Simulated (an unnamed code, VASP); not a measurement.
# GeS2: VASP beside the unnamed code, part 2 of 3

Wanted: the spread between two codes on one cell, functional and k mesh. The cell is taken from a series of runs on this material, whose earlier steps may have relaxed, scaled, displaced or heated it; both programs get it as it stands.

VASP 6.6.1 and the unnamed code.

So far: Starting point; the unnamed code: zone-centre phonons, PBE, pair 1.

### Step 3. VASP: zone-centre phonons, PBE, pair 1

Level of this step: PBE; plane waves and PAW (Ge_d, S) (VASP).

The same cell, functional, mesh and smearing now go to VASP, with its own data sets.

Lines of VASP's logs that name or quote its potential files are left out.

File INCAR:

```
SYSTEM = GeS2
PREC = Accurate
ENCUT = 500
EDIFF = 1E-08
NELM = 120
ISMEAR = 1
SIGMA = 0.2
LREAL = .FALSE.
ALGO = Normal
GGA = PE
NBANDS = 19
LORBIT = 11
LWAVE = .FALSE.
LCHARG = .FALSE.
ISIF = 2
LDIPOL = .TRUE.
IDIPOL = 3
DIPOL = 0.5 0.5 0.333
LVHAR = .TRUE.
IBRION = 8
LASPH = .TRUE.
GGA_COMPAT = .FALSE.
NELMDL = -8
KPAR = 2
```

File POSCAR:

```
GeS2
1.0
    3.5194241547      0.0000000000      0.0000000000
   -1.7597120773      2.9306833890      0.0000000000
    0.0000000000      0.0000000000     30.0000000000
Ge S
1 2
Direct
    0.3343976697      0.6687953393      0.3333333333
    0.6661344985      0.3322689970      0.3844821321
    0.6661344985      0.3322689970      0.2821845346
```

File KPOINTS:

```
Automatic mesh
0
Gamma
15 15 1
0 0 0
```

PAW data sets: Ge_d and S (PBE family, release 64).

The run is started by

```
$ mpirun -np 2 vasp_std
```

Numbers of over 12 decimals in the logs are rounded to 6 here.

The program printed:

```text
[banner, memory and clock lines left out]
running    2 mpi-ranks, on    1 nodes
 distrk:  each k-point on    1 cores,    2 groups
 distr:  one band on    1 cores,    1 groups

 POSCAR found type information on POSCAR GeS
 POSCAR found :  2 types and       3 ions
 LDA part: xc-table for (Slater+PW92), standard interpolation
 POSCAR, INCAR and KPOINTS ok, starting setup
 FFT: planning ... GRIDC
 FFT: planning ... GRID_SOFT
 FFT: planning ... GRID
 WAVECAR not read
 entering main loop
       N       E                     dE             d eps       ncg     rms          rms(c)
DAV:   1     0.190130197936E+03    0.19013E+03   -0.10888E+04  2696   0.121E+03
DAV:   2     0.153215528870E+02   -0.17481E+03   -0.16890E+03  3220   0.240E+02
DAV:   3    -0.117278772433E+02   -0.27049E+02   -0.26780E+02  3367   0.111E+02
DAV:   4    -0.126160666398E+02   -0.88819E+00   -0.87004E+00  3439   0.255E+01
DAV:   5    -0.126478240713E+02   -0.31757E-01   -0.31752E-01  3778   0.446E+00
DAV:   6    -0.126482979777E+02   -0.47391E-03   -0.47390E-03  3769   0.478E-01
DAV:   7    -0.126483166929E+02   -0.18715E-04   -0.18715E-04  3843   0.800E-02
DAV:   8    -0.126483177875E+02   -0.10947E-05   -0.10951E-05  3799   0.176E-02    0.820E+00
DAV:   9    -0.122332103539E+02    0.41511E+00   -0.10818E+00  3660   0.109E+01    0.589E+00
DAV:  10    -0.122154235635E+02    0.17787E-01   -0.31230E-01  2660   0.298E+00    0.646E-01
DAV:  11    -0.122108572976E+02    0.45663E-02   -0.34176E-02  2711   0.137E+00    0.526E-01
DAV:  12    -0.122108896027E+02   -0.32305E-04   -0.29236E-03  3090   0.337E-01    0.175E-01
DAV:  13    -0.122109681955E+02   -0.78593E-04   -0.56570E-04  3647   0.200E-01    0.922E-02
DAV:  14    -0.122110330362E+02   -0.64841E-04   -0.13033E-04  2749   0.853E-02    0.198E-02
[...]
DAV:  20    -0.122110622780E+02   -0.31889E-05   -0.23116E-08  2572   0.592E-04    0.925E-04
DAV:  21    -0.122110643603E+02   -0.20823E-05   -0.30224E-08  2477   0.704E-04    0.116E-04
DAV:  22    -0.122110648203E+02   -0.45997E-06   -0.76868E-09  2691   0.490E-04    0.393E-04
DAV:  23    -0.122110649803E+02   -0.15998E-06   -0.13977E-09  2426   0.248E-04    0.678E-05
DAV:  24    -0.122110650359E+02   -0.55582E-07   -0.57392E-11  2282   0.181E-04    0.366E-05
DAV:  25    -0.122110651213E+02   -0.85450E-07   -0.90246E-10  2469   0.127E-04    0.163E-05
DAV:  26    -0.122110651457E+02   -0.24353E-07    0.10569E-10  2368   0.851E-05    0.521E-06
DAV:  27    -0.122110651534E+02   -0.77321E-08    0.26924E-10  2097   0.457E-05
   1 F= -.12211065E+02 E0= -.12212531E+02  d E =0.439635E-02
 Linear response reoptimize wavefunctions to high precision
DAV:   1    -0.122110651579E+02   -0.44665E-08    0.28594E-10  2486   0.375E-05
DAV:   2    -0.122110651579E+02    0.54570E-11    0.31537E-10  1693   0.215E-05
 Linear response DOF=           6
 Linear response progress:
  Degree of freedom:   1/  6
       N       E                     dE             d eps       ncg     rms          rms(c)
RMM:   1    -0.182507251417E+00   -0.18251E+00    0.68583E+00  4862   0.563E+01
RMM:   2    -0.188304808710E+00   -0.57976E-02   -0.10216E-02  7944   0.760E-01    0.801E-02
RMM:   3    -0.188208805252E+00    0.96003E-04   -0.62463E-04  8354   0.227E-01    0.504E-02
RMM:   4    -0.187839389066E+00    0.36942E-03   -0.87737E-05  8706   0.958E-02    0.403E-03
RMM:   5    -0.187850785812E+00   -0.11397E-04   -0.11156E-05  9220   0.340E-02    0.220E-03
RMM:   6    -0.187851596993E+00   -0.81118E-06   -0.20787E-06  9478   0.139E-02    0.767E-04
RMM:   7    -0.187855170999E+00   -0.35740E-05   -0.91891E-07  9512   0.475E-03    0.269E-04
RMM:   8    -0.187856061920E+00   -0.89092E-06   -0.50069E-07  9814   0.186E-03    0.697E-05
RMM:   9    -0.187855876939E+00    0.18498E-06   -0.30245E-07  9567   0.808E-04    0.281E-05
RMM:  10    -0.187856032738E+00   -0.15580E-06   -0.20748E-07 10255   0.350E-04    0.176E-05
RMM:  11    -0.187856169550E+00   -0.13681E-06   -0.90243E-08  9978   0.165E-04    0.652E-06
RMM:  12    -0.187856251807E+00   -0.82258E-07   -0.64160E-08 10039   0.852E-05    0.161E-06
RMM:  13    -0.187856261709E+00   -0.99017E-08   -0.28814E-08  9924   0.450E-05    0.943E-07
 first order change of Fermi-energy   0.11420E-03
 force on displaced ion       1 direction 1 :  -2.629  -0.000   0.000
 Linear response progress:
  Degree of freedom:   2/  6
       N       E                     dE             d eps       ncg     rms          rms(c)
RMM:   1    -0.182182939004E+00   -0.18218E+00    0.68662E+00  2753   0.558E+01
[...]
RMM:   4    -0.187485120085E+00    0.36784E-03   -0.97731E-05  5032   0.943E-02    0.432E-03
RMM:   5    -0.187490506448E+00   -0.53864E-05   -0.13517E-05  5314   0.341E-02    0.232E-03
RMM:   6    -0.187492148520E+00   -0.16421E-05   -0.34909E-06  5435   0.142E-02    0.799E-04
RMM:   7    -0.187495606536E+00   -0.34580E-05   -0.55397E-07  5301   0.517E-03    0.380E-04
RMM:   8    -0.187497826542E+00   -0.22200E-05   -0.19761E-07  5411   0.228E-03    0.959E-05
RMM:   9    -0.187497554364E+00    0.27218E-06   -0.10926E-07  5522   0.953E-04    0.470E-05
RMM:  10    -0.187497612363E+00   -0.57998E-07   -0.81484E-08  5061   0.408E-04    0.163E-05
RMM:  11    -0.187497695442E+00   -0.83079E-07   -0.59849E-08  5700   0.199E-04    0.117E-05
[...]
RMM:  12    -0.203808463724E+00   -0.20021E-04   -0.40185E-06  5044   0.451E-03    0.276E-03
RMM:  13    -0.203811711299E+00   -0.32476E-05   -0.16904E-06  5445   0.227E-03    0.144E-03
RMM:  14    -0.203812410027E+00   -0.69873E-06   -0.56645E-07  5194   0.144E-03    0.805E-04
[...]
RMM:  21    -0.203805794449E+00    0.72593E-07   -0.11366E-08  5222   0.449E-05    0.246E-05
RMM:  22    -0.203805778884E+00    0.15565E-07   -0.86772E-09  5265   0.261E-05    0.191E-05
RMM:  23    -0.203805789196E+00   -0.10311E-07   -0.39641E-09  5233   0.150E-05    0.591E-06
RMM:  24    -0.203805800580E+00   -0.11384E-07   -0.20024E-09  5191   0.100E-05    0.355E-06
RMM:  25    -0.203805816169E+00   -0.15588E-07   -0.17854E-09  5068   0.552E-06    0.308E-06
RMM:  26    -0.203805828770E+00   -0.12602E-07   -0.12353E-10  4487   0.370E-06    0.144E-06
RMM:  27    -0.203805839884E+00   -0.11113E-07   -0.23772E-11  4739   0.335E-06    0.361E-07
RMM:  28    -0.203805842712E+00   -0.28280E-08   -0.24350E-10  3425   0.200E-06    0.207E-07
 first order change of Fermi-energy   0.15007E+00
 force on displaced ion       1 direction 3 :  -0.000  -0.002  -1.075
 Linear response progress:
  Degree of freedom:   4/  6
       N       E                     dE             d eps       ncg     rms          rms(c)
RMM:   1    -0.100849860739E+00   -0.10085E+00   -0.26287E-02  9811   0.170E+00
RMM:   2    -0.980022884124E-01    0.28476E-02   -0.83083E-03  7712   0.515E-01    0.144E-01
RMM:   3    -0.985173244622E-01   -0.51504E-03   -0.49223E-04  8490   0.137E-01    0.658E-02
RMM:   4    -0.989914661325E-01   -0.47414E-03   -0.84834E-05  8865   0.526E-02    0.143E-02
RMM:   5    -0.990713970399E-01   -0.79931E-04   -0.38643E-06  9355   0.129E-02    0.585E-03
RMM:   6    -0.990695908755E-01    0.18062E-05   -0.63999E-07  8904   0.445E-03    0.190E-03
RMM:   7    -0.990841566895E-01   -0.14566E-04   -0.10202E-07  9175   0.160E-03    0.409E-04
RMM:   8    -0.990848801364E-01   -0.72345E-06   -0.40058E-09  9142   0.418E-04    0.161E-04
RMM:   9    -0.990842926613E-01    0.58748E-06   -0.20663E-09  9383   0.136E-04    0.994E-05
RMM:  10    -0.990839154559E-01    0.37721E-06   -0.17928E-08  8500   0.143E-04    0.312E-05
RMM:  11    -0.990840854526E-01   -0.17000E-06   -0.35914E-08  9560   0.371E-05    0.163E-05
RMM:  12    -0.990842433678E-01   -0.15792E-06    0.16045E-08  8752   0.195E-05    0.494E-06
RMM:  13    -0.990842418295E-01    0.15383E-08    0.75690E-09  9178   0.555E-06    0.990E-07
 first order change of Fermi-energy  -0.63430E-04
 force on displaced ion       2 direction 1 :   2.045  -0.005   0.001
 Linear response progress:
  Degree of freedom:   5/  6
       N       E                     dE             d eps       ncg     rms          rms(c)
RMM:   1    -0.100164709617E+00   -0.10016E+00   -0.28744E-02  5528   0.171E+00
RMM:   2    -0.970755341932E-01    0.30892E-02   -0.84648E-03  4342   0.522E-01    0.144E-01
RMM:   3    -0.976095691572E-01   -0.53403E-03   -0.48682E-04  4765   0.140E-01    0.668E-02
[... 8 lines left out ...]
RMM:  12    -0.981852172268E-01   -0.66023E-07    0.10967E-07  5185   0.462E-05    0.783E-06
RMM:  13    -0.981852080644E-01    0.91624E-08    0.11377E-07  5354   0.166E-05    0.655E-06
RMM:  14    -0.981852054399E-01    0.26245E-08   -0.65968E-09  5143   0.345E-05    0.302E-06
 first order change of Fermi-energy   0.15962E-02
 force on displaced ion       2 direction 2 :   0.000   1.480  -0.245
 Linear response progress:
  Degree of freedom:   6/  6
       N       E                     dE             d eps       ncg     rms          rms(c)
RMM:   1    -0.171991772012E+00   -0.17199E+00   -0.11436E-01  5554   0.215E+00
RMM:   2    -0.140911621097E+00    0.31080E-01   -0.18287E-02  4982   0.707E-01    0.310E-01
RMM:   3    -0.139574140015E+00    0.13375E-02   -0.10812E-02  4944   0.351E-01    0.245E-01
RMM:   4    -0.137085132856E+00    0.24890E-02   -0.14548E-03  4743   0.169E-01    0.695E-02
RMM:   5    -0.137204349736E+00   -0.11922E-03   -0.12732E-04  5098   0.522E-02    0.315E-02
RMM:   6    -0.137383816780E+00   -0.17947E-03   -0.16447E-05  5030   0.191E-02    0.125E-02
RMM:   7    -0.137501901621E+00   -0.11808E-03   -0.48125E-06  5104   0.938E-03    0.398E-03
RMM:   8    -0.137577500611E+00   -0.75599E-04   -0.17976E-06  5080   0.441E-03    0.166E-03
RMM:   9    -0.137621815663E+00   -0.44315E-04   -0.11591E-06  4991   0.274E-03    0.984E-04
RMM:  10    -0.137664622854E+00   -0.42807E-04   -0.19060E-06  5020   0.293E-03    0.645E-04
RMM:  11    -0.137669119598E+00   -0.44967E-05    0.22516E-07  4838   0.843E-04    0.314E-04
RMM:  12    -0.137673968416E+00   -0.48488E-05    0.83349E-07  5399   0.104E-03    0.204E-04
RMM:  13    -0.137674072587E+00   -0.10417E-06    0.69594E-07  5278   0.511E-04    0.963E-05
RMM:  14    -0.137673084393E+00    0.98819E-06   -0.73506E-07  5313   0.476E-04    0.482E-05
[...]
RMM:  18    -0.137669728643E+00    0.30621E-06   -0.53704E-08  5103   0.607E-05    0.567E-06
RMM:  19    -0.137669716095E+00    0.12548E-07   -0.22752E-08  4991   0.246E-05    0.206E-06
RMM:  20    -0.137669732937E+00   -0.16842E-07   -0.13624E-08  5221   0.162E-05    0.125E-06
RMM:  21    -0.137669811079E+00   -0.78142E-07   -0.16813E-08  5017   0.145E-05    0.114E-06
RMM:  22    -0.137669851963E+00   -0.40884E-07   -0.99655E-09  4867   0.513E-06    0.923E-07
RMM:  23    -0.137669910524E+00   -0.58561E-07   -0.33937E-09  4849   0.622E-06    0.559E-07
RMM:  24    -0.137669929291E+00   -0.18767E-07   -0.82256E-09  4744   0.319E-06    0.185E-07
RMM:  25    -0.137669938084E+00   -0.87928E-08   -0.39267E-09  4242   0.286E-06    0.767E-08
 first order change of Fermi-energy   0.66019E+00
 force on displaced ion       2 direction 3 :  -0.000  -0.237 -13.615
 Linear response finished
```

Parts of OUTCAR (step 3):

```text
ion  position               nearest neighbor table
   1  0.334  0.669  0.333-   3 2.48   2 2.48   3 2.53   3 2.53   2 2.53   2 2.53
   2  0.666  0.332  0.384-   1 2.48   1 2.53   1 2.53
   3  0.666  0.332  0.282-   1 2.48   1 2.53   1 2.53

  LATTYP: Found a base centered orthorhombic cell.
 ALAT       =     3.5194241547
 B/A-ratio  =     1.6654334688
 C/A-ratio  =     8.5241217544

 Subroutine GETGRP returns: Found  4 space group operations
 (whereof  2 operations were pure point group operations)

The static configuration has the point symmetry C_1h.
 The point group associated with its full space group is C_2v.

 Found     64 irreducible k-points:

   k-points           NKPTS =     64   k-points in BZ     NKDIM =     64   number of bands    NBANDS=     19

   dimension x,y,z NGX =    28 NGY =   28 NGZ =  224
   dimension x,y,z NGXF=    56 NGYF=   56 NGZF=  448

   ENCUT  =  500.0 eV  36.75 Ry    6.06 a.u.   6.42  6.23 54.70*2*pi/ulx,y,z

   NELECT =      26.0000    total number of electrons

 k-points in reciprocal lattice and weights: Automatic mesh
   0.00000000  0.00000000  0.00000000       0.004
   0.06666667 -0.00000000  0.00000000       0.018
   0.13333333 -0.00000000  0.00000000       0.018
   0.20000000 -0.00000000  0.00000000       0.018
   0.26666667 -0.00000000  0.00000000       0.018
   0.33333333  0.00000000  0.00000000       0.018
   0.40000000  0.00000000  0.00000000       0.018
   0.46666667 -0.00000000  0.00000000       0.018
   0.00000000  0.06666667  0.00000000       0.009
[...]
0.00000000  0.46666667  0.00000000       0.009
   0.06666667  0.46666667  0.00000000       0.009

 dipolmoment           0.000000      0.000000      0.000000 electrons x Angstroem

 average (electrostatic) potential at core
       1 -83.8154       2 -95.2099       3 -95.2099

  Total       -2.1551956     -0.8403914     -0.0770551     -0.0000000      0.0000000      0.0000000
  in kB      -11.1592628     -4.3514139     -0.3989793     -0.0000000      0.0000000      0.0000000
  external PRESSURE =      -5.3032187 kB  Pullay stress =       0.0000000 kB

  energy-cutoff  :      500.00
  volume of cell :      309.43
      direct lattice vectors                 reciprocal lattice vectors
     3.519424155  0.000000000  0.000000000     0.284137392  0.170608672  0.000000000
    -1.759712077  2.930683389  0.000000000     0.000000000  0.341217343  0.000000000
     0.000000000  0.000000000 30.000000000     0.000000000  0.000000000  0.033333333

 POSITION                                       TOTAL-FORCE (eV/Angst)
 -----------------------------------------------------------------------------------
      0.00000      1.96003     10.00000         0.000000      0.004547      0.000000
      1.75971      0.97378     11.53446        -0.000000     -0.002273     -0.014447
      1.75971      0.97378      8.46554        -0.000000     -0.002273      0.014447
 -----------------------------------------------------------------------------------
    total drift:                                0.000000      0.000866      0.000055

 Eigenvectors and eigenvalues of the dynamical matrix
 ----------------------------------------------------

   1 f  =   11.006006 THz    69.152778 2PiTHz  367.120856 cm-1    45.517165 meV
             X         Y         Z           dx          dy          dz
      0.000000  1.960027 10.000000     0.000000    0.025242   -0.000000
      1.759712  0.973775 11.534464    -0.000000   -0.018860   -0.706630
      1.759712  0.973775  8.465536    -0.000000   -0.018860    0.706630

   2 f  =   10.224233 THz    64.240748 2PiTHz  341.043688 cm-1    42.284009 meV
             X         Y         Z           dx          dy          dz
      0.000000  1.960027 10.000000    -0.000000    0.000000    0.388930
      1.759712  0.973775 11.534464    -0.000000   -0.008013   -0.651385
      1.759712  0.973775  8.465536     0.000000    0.008013   -0.651385

   3 f  =    5.172251 THz    32.498209 2PiTHz  172.527707 cm-1    21.390700 meV
             X         Y         Z           dx          dy          dz
      0.000000  1.960027 10.000000     0.000000    0.687237   -0.000000
      1.759712  0.973775 11.534464    -0.000000   -0.513009    0.025967
      1.759712  0.973775  8.465536    -0.000000   -0.513009   -0.025967

   4 f  =    4.342804 THz    27.286640 2PiTHz  144.860334 cm-1    17.960384 meV
             X         Y         Z           dx          dy          dz
      0.000000  1.960027 10.000000     0.684930   -0.000000   -0.000000
      1.759712  0.973775 11.534464    -0.515204    0.000000   -0.000000
      1.759712  0.973775  8.465536    -0.515204    0.000000    0.000000

   5 f/i=    0.000560 THz     0.003520 2PiTHz    0.018687 cm-1     0.002317 meV
             X         Y         Z           dx          dy          dz
      0.000000  1.960027 10.000000     0.728609   -0.000000    0.000000
      1.759712  0.973775 11.534464     0.484318   -0.000000    0.000000
      1.759712  0.973775  8.465536     0.484318   -0.000000    0.000000

   6 f/i=    0.020405 THz     0.128211 2PiTHz    0.680652 cm-1     0.084390 meV
             X         Y         Z           dx          dy          dz
      0.000000  1.960027 10.000000     0.000000    0.725995    0.000000
      1.759712  0.973775 11.534464     0.000000    0.486277   -0.000012
      1.759712  0.973775  8.465536     0.000000    0.486277    0.000012

   7 f/i=    3.785557 THz    23.785359 2PiTHz  126.272604 cm-1    15.655801 meV
             X         Y         Z           dx          dy          dz
      0.000000  1.960027 10.000000     0.000000   -0.000000   -0.920508
      1.759712  0.973775 11.534464    -0.000000    0.025322   -0.275121
      1.759712  0.973775  8.465536     0.000000   -0.025322   -0.275121

   8 f/i=    6.064351 THz    38.103444 2PiTHz  202.284992 cm-1    25.080131 meV
             X         Y         Z           dx          dy          dz
      0.000000  1.960027 10.000000     0.000000    0.000000    0.037397
      1.759712  0.973775 11.534464    -0.000000    0.706608    0.002472
      1.759712  0.973775  8.465536     0.000000   -0.706608    0.002472

   9 f/i=    6.418107 THz    40.326157 2PiTHz  214.085011 cm-1    26.543146 meV
             X         Y         Z           dx          dy          dz
      0.000000  1.960027 10.000000     0.000000   -0.000000    0.000000
      1.759712  0.973775 11.534464     0.707107    0.000000    0.000000
      1.759712  0.973775  8.465536    -0.707107   -0.000000    0.000000

 ELASTIC MODULI CONTR FROM IONIC RELAXATION (kBar)
 Direction    XX          YY          ZZ          XY          YZ          ZX
 --------------------------------------------------------------------------------
 XX          -4.4256     -1.6259    -14.2056     -0.0000     -0.0000      0.0000
 YY          -1.6259     -3.4218    -38.7285     -0.0000      0.0000     -0.0000
 ZZ         -14.2056    -38.7285   -443.1561     -0.0000      0.0000     -0.0000
 XY          -0.0000     -0.0000     -0.0000     -7.2061     -0.0000      0.0000
 YZ          -0.0000      0.0000      0.0000     -0.0000     -0.0566     -0.0000
 ZX           0.0000     -0.0000     -0.0000      0.0000     -0.0000      0.0000
 --------------------------------------------------------------------------------

 vacuum level on the upper side and lower side of the slab         2.105         2.105
```

Energies printed during the response cycles are not total energies of the cell.

### Step 4. Differences

Known differences besides the potentials themselves: the unnamed code cuts the interaction across the vacuum, VASP repeats the sheet with a dipole correction (LDIPOL); the cutoff is 420 eV in the unnamed code and 500 eV in VASP. Total energies have different zeros and are not compared.

Compared:

```csv
quantity,unnamed code,VASP,difference
frequency 3 of the sorted lists (cm⁻¹),0.0,-126.3,+126.3
```

That frequency is where the two lists differ most. Here are all the zone-centre modes by rising frequency (cm⁻¹; imaginary ones negative). Three are rigid translations and should lie at zero:

```
program                                                          modes
 unnamed     -212.8, -200.9, 0.0, 0.0, 0.0, 146.4, 173.7, 318.8, 367.3
   VASP  -214.1, -202.3, -126.3, -0.7, 0.0, 144.9, 172.5, 341.0, 367.1
```

Not compared: the zone-centre modes one by one (VASP has an acoustic mode far from zero). Where the cell holds vacuum, a pressure given here is an average over it and none of the material.

### Going back: the dipole correction in a response run

The input of VASP's phonon run in step 3 combines linear response (IBRION = 8) with the dipole correction (LDIPOL). VASP doesn't warn of that, but in this version the combination can spoil the modes that move atoms along the normal. The modes show it: a free slab can be moved in any direction at no cost, so three of them must be zero, yet only two lie within 10 cm⁻¹ of zero.

The rerun leaves the dipole correction out. Changes to INCAR:

```diff
-LDIPOL = .TRUE.
-IDIPOL = 3
-DIPOL = 0.5 0.5 0.333
-LVHAR = .TRUE.
-KPAR = 2
+KPAR = 8
```

KPAR shares the k points among the ranks. The runs side by side:

| run | LDIPOL |
| --- | --- |
| first run | on |
| rerun | off |
| finite displacements | on |

The modes in cm⁻¹, with imaginary ones negative and each column sorted, so that a row need not be the same vibration throughout:

| no. | first run | rerun | finite displacements | unnamed code, unchanged |
| --- | --- | --- | --- | --- |
| 1 | -214.1 | -214.1 | -214.2 | -212.8 |
| 2 | -202.3 | -202.2 | -202.3 | -200.9 |
| 3 | -126.3 | -0.7 | -0.3 | 0.0 |
| 4 | -0.7 | -0.4 | -0.2 | 0.0 |
| 5 | 0.0 | 0.0 | 0.0 | 0.0 |
| 6 | 144.9 | 144.9 | 144.7 | 146.4 |
| 7 | 172.5 | 172.5 | 172.1 | 173.7 |
| 8 | 341.0 | 318.2 | 318.6 | 318.8 |
| 9 | 367.1 | 367.0 | 366.7 | 367.3 |

Finite displacements (IBRION = 6) are an independent check, and do work with the dipole correction. Row by row, the rerun and that check differ by at most 0.5 cm⁻¹. The first run was on 2 MPI ranks of Intel Xeon 6975P-C (Granite Rapids), shared host. The new runs used another build of VASP 6.6.1, on 8 MPI ranks of AMD EPYC (Zen 3) in a virtual machine, shared host.

Row by row, the first run and the rerun differ most at no. 3 (-126.3 against -0.7 cm⁻¹) and no. 8 (341.0 against 318.2 cm⁻¹). Row by row, the rerun and the unnamed code differ by at most 1.6 cm⁻¹. These values supersede the first ones. Other numbers and conclusions above still rest on the first settings, and may be off too.

[end of part 2 of 3]

[Lines on the potential files, build, host, timing and source positions are cut from VASP's logs without a mark.]

[Logs are printed without paths, hosts, clocks, repeated set-up lines and the standing remarks that a program may print on its own settings, such as how far it seeks lower states.]

[Hosts, paths, dates, database ids (printed as entryN), source tags and the programs' standing remarks are cut or masked in the printed files.]

[VASP runs that did not converge can be left out without a line of their own.]
